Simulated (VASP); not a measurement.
Be3ZnTe4:

```xyz
8
Lattice="-2.8032 2.9162 5.8423 2.8766 -2.9381 5.8901 2.7690 2.9039 -5.8533" Properties=species:S:1:pos:R:3 pbc="T T T"
Be    2.7324    2.8762    0.0122
Be   -0.0727    2.9199    2.7783
Be    2.7697   -0.0337    2.9666
Zn   -2.7385    2.9555    5.7540
Te    1.3928    1.4424   -1.4849
Te    1.2825    1.4551    4.2877
Te    1.4280    4.3189    1.3059
Te    3.9050    1.5637    1.7120
```

The cell was built by a generator and needn't be a form met in nature.

* Program: VASP 6.6.1
* Task: relaxation of cell and atoms
* Functional: PBE
* Potentials or basis: VASP PAW PBE potentials, release 64 (Be, Zn, Te)
* Cutoff: 520 eV
* k mesh: 4 × 4 × 4
* Occupations: gaussian, width 0.05 eV
* Spin: no spin polarisation

At the start: pressure 1.9 GPa; volume 24.09 Å³/atom.

Q: How do energy, volume and symmetry change on relaxing?

A: Over 18 steps the energy falls by 99.8 meV/atom and the volume is 24.36 Å³/atom (+1.1 %); space group I-42m (No. 121, to 0.05 Å).

Step by step:
```tsv
step	energy change (eV)	largest force (eV/Å)	pressure (GPa)	volume (Å³)
1	0.0000	2.4544	1.90	192.73
2	-0.5460	1.0893	-1.35	200.73
3	-0.5572	0.9391	-1.71	202.38
4	-0.7244	0.4786	-0.40	196.06
5	-0.7462	0.4583	0.41	193.07
6	-0.7760	0.2250	0.02	194.36
7	-0.7806	0.2182	-0.09	195.13
8	-0.7907	0.1255	-0.11	195.13
9	-0.7920	0.1181	-0.14	195.13
10	-0.7955	0.0809	0.10	194.29
11	-0.7962	0.0640	0.17	193.82
12	-0.7951	0.0704	0.48	192.90
13	-0.7963	0.0577	0.27	193.61
14	-0.7983	0.0486	0.03	194.47
15	-0.7984	0.0492	0.04	194.58
16	-0.7983	0.0584	-0.02	194.79
17	-0.7983	0.0523	0.03	194.64
18	-0.7987	0.0227	-0.04	194.90
```

Final structure:
```yaml
crystal:
  lattice:
    - [-2.90396, 2.89864, 5.78817]
    - [2.89813, -2.90415, 5.78831]
    - [2.90520, 2.90357, -5.78934]
  atoms:
    - { symbol: Be, position: [0.50003, 0.48352, 0.99031] }
    - { symbol: Be, position: [0.74862, 0.23317, 0.48884] }
    - { symbol: Be, position: [0.24938, 0.73368, 0.48904] }
    - { symbol: Zn, position: [0.00082, 0.98401, 0.99104] }
    - { symbol: Te, position: [0.13317, 0.11768, 0.51856] }
    - { symbol: Te, position: [0.60549, 0.58974, 0.46245] }
    - { symbol: Te, position: [0.86586, 0.37767, 0.98903] }
    - { symbol: Te, position: [0.39395, 0.84896, 0.98817] }
```

The PBE cell relaxation behind this (8 atoms in its input) took 4.4 min (wall time) on 2 MPI ranks of Intel Xeon 6975P-C (Granite Rapids). Command: `mpirun -np 2 vasp_std > vasp.out`. The host was shared with other jobs.

Follow-up:

The output of the VASP run above holds a warning:

```
You have a (more or less) 'small supercell' and for smaller cells
it is recommended to use the reciprocal-space projection scheme!
The real-space optimization is not efficient for small cells and it
is also less accurate ...
Therefore, set LREAL=.FALSE. in the INCAR file.
```

LREAL = Auto evaluates the projectors on a real-space grid. That approximation is meant to save time in large cells, and LREAL = .FALSE. avoids its error.

So the calculation was run again with this line in the INCAR, and nothing else changed:

```
LREAL = .FALSE.
```

The warning no longer appears.

|  | first run | second run |
| --- | --- | --- |
| relaxed volume per atom (Å³) | 24.36 | 24.33 |

Here the values hardly move, which could only be known by checking.

Both runs used VASP 6.6.1, the later one in a build with local bug fixes. The second took 9.5 min on one core of an Intel Xeon 6975P-C, on a shared host.
